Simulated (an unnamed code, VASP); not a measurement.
# Cross-check of AgBr (Bromargyrite) between VASP and the unnamed code, part 2 of 2

Aim: how closely do two programs agree when they are given the same cell, functional and k mesh?

VASP 6.6.1 and the unnamed code.

So far: The starting structure; VASP: G0W0 gap, PBE.

In doubt: one-shot GW on d or f shells is unsure, so the values of those runs are not to be relied on.

## Step 3: unnamed code: G0W0 gap, PBE

Level of this step: the unnamed code beside VASP: G0W0 on Kohn-Sham DFT, plane waves, PBE, G0W0 (unnamed code).

The unnamed code runs on its default PAW (the set named soft_2) files.

The same cell, functional and mesh now go to the unnamed code, which takes its cutoff from its data sets.

File input.yaml:

```yaml
crystal:
  lattice:
    - [0.0, 2.88725, 2.88725]
    - [2.88725, 0.0, 2.88725]
    - [2.88725, 2.88725, 0.0]
  atoms:
    - { symbol: Ag, position: [0.0, 0.0, 0.0] }
    - { symbol: Br, position: [0.5, 0.5, 0.5] }
hamiltonian:
  xc: pbe
  pseudopotentials: { kind: paw }
kpoints:
  mp_grid: { grid: [4, 4, 4] }
scf:
  occupations: { method: fixed }
gw:
  n_empty_bands: 135
  ecut_chi: 120.0
  qp_bands: [v2, c2]
  qp_kpoints: band_edges
  screening: { model: contour_deformation }
```

On the command line:

```
$ dft run input.yaml --threads 4 --pin off --max-ram 9216MiB --backend cpu --events-out ev --progress --plain --runs-dir out
```

Numbers of over 12 decimals in the logs are rounded to 6 here.

The program printed:

```text
Engine: dft, x86_64-unknown-linux-gnu
Pseudopotentials: kind: paw
Pseudopotential: Ag, paw, valence charge 19, recommended cutoff 420 eV (normal), Ag.paw
Pseudopotential: Br, paw, valence charge 7, recommended cutoff 420 eV (normal), Br.paw
Functional definition: PBE
  parameter kappa = 0.804
  parameter beta = 0.066725
  exchange = pbe_x(kappa = kappa, mu = beta*pi^2/3)
  correlation = pbe_c(beta = beta)
Crystal: 2 atoms, lattice volume = 48.137 Å³
Basis set: ecut = 420 eV, 941 PW (Γ)
Bands: 17, of which v1, the nominal top of the filled ones, is band 13 counted from 1 (12 counted from 0)
Symmetry: 48 space group operations
Space group: Fm-3m (ITA 225), of the structure as read, at distance tolerance 3.6e-5 Å
k-points: 8 of 64
Non-local potential: Ag, projectors of the file, l = 0: 3, l = 1: 2, l = 2: 2, l = 3: 1
Non-local potential: Br, projectors of the file, l = 0: 2, l = 1: 2, l = 2: 2
PAW form: soft (Blöchl's): semilocal exchange-correlation on the pseudo side does not see the compensation charge
PAW one-centre angular grid: Ag, 590 points (default); XC on 64 Gauss nodes
PAW one-centre angular grid: Br, 110 points (default); XC on 64 Gauss nodes
Initial density: superposition of atomic densities (neutral atoms: chi_scale 0, normalization atom), corrected by the library's trained network
Initial wavefunctions: pseudopotential atomic-orbital guess
Functional: x = pbe(κ = 0.804, μ = 0.219515), c = pbe(β = 0.066725)
SCF iter   1: F=—  HF=-10374.334017 eV  |F-HF|=—  |Δ(HF+E_count)|=         —  Δρ=5.68e-4  dr2=1.93e-4  ethr=1.77e-3  ⟨swp⟩=5.0  Hψ=558  notcnv=0  defer=12
preconditioner: auto → none  [insulator: Δε(μ)=0.674 eV  Ē_g=10.522 eV  n_scr=14 (ndim 8)  ℏωp=22.7 eV  f_vac=0.025  ε∞_Penn≈5.7]
SCF iter   2: F=—  HF=-10374.335701 eV  |F-HF|=—  |Δ(HF+E_count)|=   1.68e-3  Δρ=2.12e-4  dr2=9.07e-6  ethr=7.44e-7  ⟨swp⟩=3.0  Hψ=382  notcnv=0  defer=14
SCF iter   3: F=—  HF=-10374.335722 eV  |F-HF|=—  |Δ(HF+E_count)|=   2.03e-5  Δρ=9.39e-5  dr2=2.41e-6  ethr=3.49e-8  ⟨swp⟩=2.5  Hψ=229  notcnv=0  defer=12
SCF iter   4: F=—  HF=-10374.335729 eV  |F-HF|=—  |Δ(HF+E_count)|=   7.59e-6  Δρ=4.83e-5  dr2=9.74e-7  ethr=9.25e-9  ⟨swp⟩=2.0  Hψ=203  notcnv=0  defer=12
iter 5 did not close the SCF: its close was put off for the readings that it lacked (scf_convergence_deferred on its scf_iter line)
SCF iter   5: F=-10374.335730 eV  HF=-10374.335730 eV  |F-HF|=3.84e-9  |Δ(HF+E_count)|=   4.81e-7  Δρ=6.77e-6  dr2=1.12e-8  ethr=3.75e-9  ⟨swp⟩=2.2  Hψ=208  notcnv=0  defer=14
SCF iter   6: F=-10374.335730 eV  HF=-10374.335730 eV  |F-HF|=6.73e-10  |Δ(HF+E_count)|=   9.54e-9  Δρ=1.86e-6  dr2=1.18e-9  ethr=4.31e-11  ⟨swp⟩=4.0  Hψ=550  notcnv=0
SCF 1 converged in 6 iterations: F = -10374.335730 eV  dr2 = 1.18e-9
  greatest PAW one-centre occupation: 1.000 electrons in one spin orbital (limit 2), on the Ag atom at site 0 (counted from 0), in its partial waves of l = 0
NSCF: frozen V_eff on 8 k-points
G₀W₀ screening: q 1/8
G₀W₀ screening: q 2/8 (q-point 5)
G₀W₀ screening: q 3/8 (q-point 6)
G₀W₀ screening: q 4/8 (q-point 2)
G₀W₀ screening: q 5/8 (q-point 4)
G₀W₀ screening: q 6/8 (q-point 8)
G₀W₀ screening: q 7/8 (q-point 3)
G₀W₀ screening: q 8/8 (q-point 7)
G₀W₀ self-energy: k 1/6
G₀W₀ self-energy: k 2/6
G₀W₀ self-energy: k 3/6
G₀W₀ self-energy: k 4/6
G₀W₀ self-energy: k 5/6
G₀W₀ self-energy: k 6/6
NSCF: frozen V_eff on 1 k-points
SCF converged after 6 iterations
Free energy (F): -10374.335730 eV
Harris-Foulkes:  -10374.335730 eV  (|F-HF|=6.73e-10)
Internal energy: -10374.335730 eV  (E = F + TS)
E sigma→0 (E₀):  -10374.335730 eV
Fermi energy:    7.921345 eV
--- Per-component energies (eV) ---
  E_band       = -367.297890
  E_kinetic    = 661.572475
  E_local      = -3351.591084  (includes V_loc(G=0)·N_el)
  E_nonlocal   = 153.951023
  E_hartree    = 1466.481339
  E_xc         = -447.422260
  E_vxc        = -335.878562  (∫ρ·V_xc dr)
  E_paw        = -6152.126275  (= ΣΔE_a)
  E_vpaw       = -428.316828  (= ΣTr[D̂ρ^β])
  E_aug_tail   = 0.000310  (compensation charges beyond the density's cutoff)
  E_ewald      = -2705.201259
  E_smearing   = -0.000000  (= −TS)
  E_closure    = -0.000000  (closes the sum)
  Σ components = -10374.335730   (vs F -10374.335730, Δ=0.00e0)
--- Band table (eV; the first three rows and the last of 8) ---
  k-point 0: bands = [... 9 lower, 5.1883, 6.0562, 6.0562, 6.0562, 8.5921, 17.8442, 17.8442, 17.8442]
  k-point 1: bands = [... 9 lower, 5.3306, 5.6605, 7.1783, 7.1783, 10.7774, 15.0742, 16.1562, 16.1562]
  k-point 2: bands = [... 9 lower, 5.4807, 5.8158, 7.9213, 7.9213, 11.7011, 14.4082, 14.7149, 14.7149]
  k-point 7: bands = [... 9 lower, 5.5881, 5.6838, 5.6838, 6.4335, 11.6779, 15.0557, 15.5924, 15.5924]
--- G₀W₀: contour deformation, 8 samples at zero and on the imaginary axis and 3 off it, 64 q-points, 135 empty bands' worth ---
  eigenvalues of the whole cell's RPA ε∞ on this k-mesh (on a slab, of 1 + 4πα/V) = 6.6711, 6.6711, 6.6711; static W/v taken at q = 0 is 0.149900
  bands read: the sum over 148 bands ends inside a degenerate multiplet in 2 slots, whose members it reads at an even weight; the widest, k=0: bands 147 to 149 (counted from 1) at 2/3 each
  gw.qp_kpoints: band_edges: 6 of 8 stored k-points solved, in 1 pass; an edge of the gap read off the rows below is read off those points alone
    valence top: of the k-points left out ik 7 came nearest to being solved in a further pass, in band 13 (counted from 1, as in the quasiparticle table): it holds the edge there only if its correction is more favourable than any solved in that band by at least 1.488 eV; those differ by 0.179 eV
    conduction bottom: of the k-points left out ik 3 came nearest to being solved in a further pass, in band 14 (counted from 1, as in the quasiparticle table): it holds the edge there only if its correction is more favourable than any solved in that band by at least 2.437 eV; those differ by 0.306 eV
    ik  band        ε_KS         Σx   Σc(E_QP)       V_xc       Z   E_QP_lin       E_QP  E_QP is
     0    12      6.0562   -19.7646     2.7459   -16.1931  0.7474     5.2137     5.2306  root
     0    13      6.0562   -19.7646     2.7459   -16.1931  0.7474     5.2137     5.2306  root
     0    14      8.5921    -8.4094    -3.9080   -12.5648  0.8027     8.8401     8.8395  root
     0    15     17.8442    -7.9232    -4.5757   -12.8134  0.7731    18.1613    18.1587  root
     1    12      7.1783   -26.3746     3.4866   -22.0825  0.7537     6.3593     6.3729  root
     1    13      7.1783   -26.3746     3.4866   -22.0825  0.7537     6.3593     6.3729  root
     1    14     10.7774    -9.4128    -3.9777   -13.6804  0.7917    11.0684    11.0672  root
     1    15     15.0742    -6.9131    -4.7336   -11.9063  0.7752    15.3350    15.3338  root
     2    12      7.9213   -28.3001     3.5274   -24.0134  0.7605     7.1515     7.1620  root
     2    13      7.9213   -28.3001     3.5274   -24.0134  0.7605     7.1515     7.1620  root
     2    14     11.7011    -5.8122    -3.9642    -9.8847  0.8064    11.8095    11.8093  root
     2    15     14.4082   -10.1340    -5.5977   -16.2303  0.7146    14.9129    14.9069  root
     4    12      6.6730   -29.2331     4.2018   -24.1726  0.7432     5.7964     5.8143  root
     4    13      6.8642   -27.5001     3.8376   -22.8196  0.7480     6.0049     6.0214  root
     4    14     11.3260    -8.4928    -4.3775   -13.2237  0.7872    11.6814    11.6794  root
     4    15     14.1641    -7.5153    -4.3160   -12.0604  0.7830    14.3940    14.3932  root
     5    12      6.0825   -29.4779     4.4574   -24.1089  0.7362     5.1489     5.1709  root
     5    13      7.8256   -28.2166     3.5523   -23.8959  0.7597     7.0461     7.0572  root
     5    14     12.8482   -10.2442    -4.5365   -15.1952  0.7669    13.2664    13.2626  root
     5    15     13.1257    -6.5179    -4.4591   -11.2188  0.7843    13.3685    13.3675  root
     6    12      5.5805   -35.3171     5.7729   -28.5453  0.7200     4.5524     4.5815  root
     6    13      5.6715   -35.4743     5.8325   -28.7035  0.7127     4.7045     4.7331  root
     6    14      9.5497    -7.7797    -4.2034   -12.2819  0.7989     9.8496     9.8485  root
     6    15     15.0053    -8.6714    -3.8882   -12.7469  0.7938    15.1931    15.1926  root
```

Wall time 4.3 s (4 threads of Intel Xeon Platinum 8488C (Sapphire Rapids), shared host); peak memory 0.48 GiB; 15 s of CPU time.

In the SCF lines HF is the Harris–Foulkes energy and dr2 the Hartree energy of the density residual, in eV; the loop may stop once dr2 is under the threshold and the program's other checks hold. Hψ counts applications of the Hamiltonian.

## Step 4: Differences

Known differences besides the potentials themselves: the two programs' PAW sets differ in cores and partial waves; the data sets hold 26 valence electrons in the unnamed code (default PAW (the set named soft_2) files) and 18 in VASP; the cutoff is 420 eV in the unnamed code and 300 eV in VASP; VASP leaves aspherical gradient terms in its spheres out (LASPH is not set), the unnamed code keeps them; the unnamed code integrates over frequency by contour deformation, VASP on a grid of NOMEGA points. Total energies have different zeros and are not compared.

Both answers:

```tsv
quantity	unnamed code	VASP	difference
G0W0 gap on the mesh (eV)	1.69	1.87	-0.18
PBE gap under it (eV)	0.67	0.65	+0.03
```

VASP's log warns that its frequency grid doesn't suit quasiparticle energies on this mesh.

## Step 5: Other set-ups

Further runs change the set-up of one program: the unnamed code's method, potentials or start, or VASP's data sets, cutoff or form of LDA. The table gives the unnamed code less VASP for each quantity, since a change that brings one quantity closer may part another.

```tsv
run	G0W0 gap on the mesh (eV)	PBE gap under it (eV)
as above	-0.18	0.026
The unnamed code's larger PAW set (cutoff 800 eV)	-0.17	0.029
norm-conserving potentials (cutoff 960 eV)	-0.19	0.027
```

Wall times of the further runs, in the table's order: the unnamed code 7.9 s and the unnamed code 8.3 s, on 4 threads of Intel Xeon Platinum 8488C (Sapphire Rapids), shared host.

## Step 6: Results

* difference in G0W0 gap on the mesh (G0W0 gap, PBE): -0.18 eV

In words: The difference in G0W0 gap on the mesh is -0.18 eV (G0W0 gap, PBE), beyond the 0.15 eV picked in this series as the mark of a large difference. For G0W0 gap, PBE, no further run moves any of the tabulated differences by more than a quarter of its size. Such differences can come from data sets, numerical settings and the points named under the comparisons, not from the functional's error against experiment.

## Does the coarse frequency grid matter?

The run discussed here is from an earlier part, so its input isn't shown above.

One thing was left open. The log of VASP's G0W0 run says:

```text
 -----------------------------------------------------------------------------
|                                                                             |
|           W    W    AA    RRRRR   N    N  II  N    N   GGGG   !!!           |
|           W    W   A  A   R    R  NN   N  II  NN   N  G    G  !!!           |
|           W    W  A    A  R    R  N N  N  II  N N  N  G       !!!           |
|           W WW W  AAAAAA  RRRRR   N  N N  II  N  N N  G  GGG   !            |
|           WW  WW  A    A  R   R   N   NN  II  N   NN  G    G                |
|           W    W  A    A  R    R  N    N  II  N    N   GGGG   !!!           |
|                                                                             |
|     Automatic setting of frequency mesh for GW failed. Frequency mesh       |
|     properly not suitable for determining QP energies. Consider             |
|     increasing number of kpoints.                                           |
|                                                                             |
 -----------------------------------------------------------------------------
```

The input set NOMEGA = 48 and nothing else about the grid, which reaches 245 eV with a spacing of 0.50 eV near 10 eV. Its first step, 0.37 eV, is too large beside a starting gap of 0.65 eV. The warning suggests more k points, but the grid itself can be refined on the same mesh. A coarse grid also brings a wide broadening, because the default CSHIFT goes as OMEGAMAX/NOMEGA, and that shifts the quasiparticle levels.

The cure is more frequencies, with the end of the grid's dense part (OMEGAMAX) set by hand. CSHIFT is fixed as well, or the broadening would change with every grid. After a fresh ground state and empty bands, the GW step runs with these changes:

```diff
-NOMEGA = 48
+NOMEGA = 384
+MAXMEM = 1400
+OMEGAMAX = 30
+CSHIFT = 0.2
```

MAXMEM only caps each rank's memory. Started by `mpirun -np 8 vasp_std`, it gives these band edges in OUTCAR:

```text
 k-point   3 :       0.5000    0.0000    0.0000
  band No.  KS-energies  QP-energies   sigma(KS)   V_xc(KS)     V^pw_x(r,r')   Z            occupation Imag(sigma)
    ...
      9       3.4799       2.4842     -15.9783     -14.6633     -18.9341       0.7572       2.0000       0.0405
    ...
 k-point   1 :       0.0000    0.0000    0.0000
  band No.  KS-energies  QP-energies   sigma(KS)   V_xc(KS)     V^pw_x(r,r')   Z            occupation Imag(sigma)
    ...
     10       4.1250       4.3319      -9.4465      -9.7058      -5.5551       0.7978       0.0000      -0.0368
```

One finer run alone wouldn't show convergence, so it is part of a series:

| run | NOMEGA | OMEGAMAX (eV) | CSHIFT (eV) | spacing near 10 eV (eV) | grid warning | gap (eV) |
| --- | --- | --- | --- | --- | --- | --- |
| first run | 48 | default | default | 0.50 | yes | 1.871 |
| the same again | 48 | default | default | 0.50 | yes | 1.871 |
| test | 192 | 30 | 0.4 | 0.24 | no | 1.869 |
| test | 192 | 30 | 0.2 | 0.24 | no | 1.854 |
| rerun | 384 | 30 | 0.2 | 0.15 | no | 1.848 |

Doubling the grid from 192 to 384 points moves the gap by 7 meV, and the warning is gone. Halving the broadening from 0.4 to 0.2 eV moves it by 15 meV. That leaves about 0.02 eV of doubt from the frequency integration. Differences are taken before rounding. The first run was on 8 MPI ranks of Intel Xeon Platinum 8488C (Sapphire Rapids), shared host. The new runs used another build of VASP 6.6.1, on 8 MPI ranks of AMD EPYC (Zen 4) in a virtual machine, shared host.

The gap goes from 1.871 to 1.848 eV. So the coarse grid happened to matter little here, which only the rerun could show. The reruns keep the bands, response cutoff and k mesh of the first, so they say nothing about convergence in those.

Beside the unnamed code, whose run is unchanged:

| quantity (eV) | unnamed code | VASP, first | VASP, rerun | difference, first | difference, rerun |
| --- | --- | --- | --- | --- | --- |
| G0W0 gap | 1.69 | 1.87 | 1.85 | -0.18 | -0.16 |

The two programs' G0W0 gaps were 0.18 eV apart, and now are 0.16 eV apart. Mending VASP's frequency grid hardly changes that.

[Lines on the potential files, build, host, timing and source positions are cut from VASP's logs without a mark.]

[Logs are printed without paths, hosts, clocks, repeated set-up lines and the standing remarks that a program may print on its own settings, such as how far it seeks lower states.]

[Hosts, paths, dates, database ids (printed as entryN), source tags and the programs' standing remarks are cut or masked in the printed files.]
